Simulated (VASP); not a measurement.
Write the native input for VASP 6.6.1 that does the following.

| Item | Value |
| --- | --- |
| Task | G0W0 quasiparticle levels |
| Functional | r2SCAN |
| Potentials or basis | VASP PAW PBE potentials, release 64 (Zr_sv_GW, O_GW) |
| Cutoff | 500 eV |
| k mesh | 4 × 4 × 4 |
| Occupations | gaussian, width 0.01 eV |
| Spin | no spin polarisation |
| Dipole correction | no |
| GW scheme | G0W0 |
| GW iterations | 1 |
| Cutoff of the response function | 140 |
| Frequency points | 48 |
| Empty bands | 123 |
| Further INCAR settings | ALGO = EVGW0; EDIFF = 1e-08; NBANDS = 135 |

Crystal: ZrO2.

```xyz
3
Lattice="0.0000 2.5447 2.5447 2.5447 0.0000 2.5447 2.5447 2.5447 0.0000" Properties=species:S:1:pos:R:3 pbc="T T T"
Zr    0.0000    0.0000    0.0000
O     1.2724    1.2724    1.2724
O     3.8171    3.8171    3.8171
```

One way to write it, as run:

POSCAR

```
ZrO2
1.0
    0.0000000000      2.5447135873      2.5447135873
    2.5447135873      0.0000000000      2.5447135873
    2.5447135873      2.5447135873      0.0000000000
Zr O
1 2
Direct
    0.0000000000      0.0000000000      0.0000000000
    0.2500000000      0.2500000000      0.2500000000
    0.7500000000      0.7500000000      0.7500000000
```

INCAR.step1

```
SYSTEM = ZrO2
  PREC = Accurate
  ENCUT = 500
  EDIFF = 1E-8
  ISMEAR = 0
  SIGMA = 0.01
  LREAL = .FALSE.
  LASPH = .TRUE.
  NELM = 100
  ALGO = Normal
  LWAVE = .TRUE.
  LCHARG = .FALSE.
  METAGGA = R2SCAN
  LMIXTAU = .TRUE.
```

INCAR.step2

```
SYSTEM = ZrO2
  PREC = Accurate
  ENCUT = 500
  EDIFF = 1E-8
  ISMEAR = 0
  SIGMA = 0.01
  LREAL = .FALSE.
  LASPH = .TRUE.
  NELM = 1
  ALGO = Exact
  LWAVE = .TRUE.
  LCHARG = .FALSE.
  METAGGA = R2SCAN
  LMIXTAU = .TRUE.
  NBANDS = 135
  LOPTICS = .TRUE.
  ISTART = 1
```

INCAR.step3

```
SYSTEM = ZrO2
  PREC = Accurate
  ENCUT = 500
  EDIFF = 1E-8
  ISMEAR = 0
  SIGMA = 0.01
  LREAL = .FALSE.
  LASPH = .TRUE.
  ALGO = EVGW0
  LWAVE = .FALSE.
  LCHARG = .FALSE.
  METAGGA = R2SCAN
  LMIXTAU = .TRUE.
  NELMGW = 1
  NBANDS = 135
  ENCUTGW = 140.0
  NOMEGA = 48
  PRECFOCK = Fast
  ISTART = 1
  NBANDSGW = 20
```

KPOINTS

```
regular mesh
0
G
  4 4 4
  0 0 0
```

Potentials or basis: VASP PAW PBE potentials, release 64 (Zr_sv_GW, O_GW).

Run with:

```console
$ cat potpaw_PBE.64/Zr_sv_GW/POTCAR potpaw_PBE.64/O_GW/POTCAR > POTCAR
$ cp INCAR.step1 INCAR
$ mpirun -np 1 vasp_std > vasp.out
$ cp INCAR.step2 INCAR
$ mpirun -np 1 vasp_std > vasp.out
$ cp INCAR.step3 INCAR
$ mpirun -np 1 vasp_std > vasp.out
```

It gave:

* Band gap on the k mesh, mean-field level: 3.88 eV, indirect (least direct gap 4.29 eV)
* Quasiparticle gap: 4.86 eV
* Least direct quasiparticle gap: 5.28 eV

Caveat: the k points lie up to 0.53 Å⁻¹ apart; screening cutoff and mesh are small and nothing is extrapolated, so the quasiparticle values aren't converged.

It took 10 min on 1 thread of Intel Xeon 8259CL, with other jobs on the host, peak memory 0.33 GiB.

A second look at the settings:

There is a fault in the input of the VASP run above. The frequency grid, with NOMEGA = 48 and OMEGAMAX left to VASP, is too coarse. By default VASP stretches the grid to reach the deepest valence level, and Zr_sv_GW holds deep semicore states, so few points are left for the transitions near the gap.

The run was repeated with these lines in the INCAR, and nothing else changed:

```
NOMEGA = 96
OMEGAMAX = 30
```

A third run, with NOMEGA = 192, tests whether that is enough.

|  | first run | second run | third run |
| --- | --- | --- | --- |
| quasiparticle gap (eV) | 4.86 | 4.80 | 4.80 |
| least direct quasiparticle gap (eV) | 5.28 | 5.22 | 5.21 |

The coarse grid made the gap 0.06 eV too wide. Refining further doesn't move it, so about 4.80 eV is the value to keep from these settings. The k mesh, the bands and the response cutoff are unchanged, so this says nothing about their convergence.

All runs used VASP 6.6.1, the later ones in a build with local bug fixes that don't change this comparison. The second took 8.9 min on one core of an Intel Xeon Platinum 8375C, on a shared host.
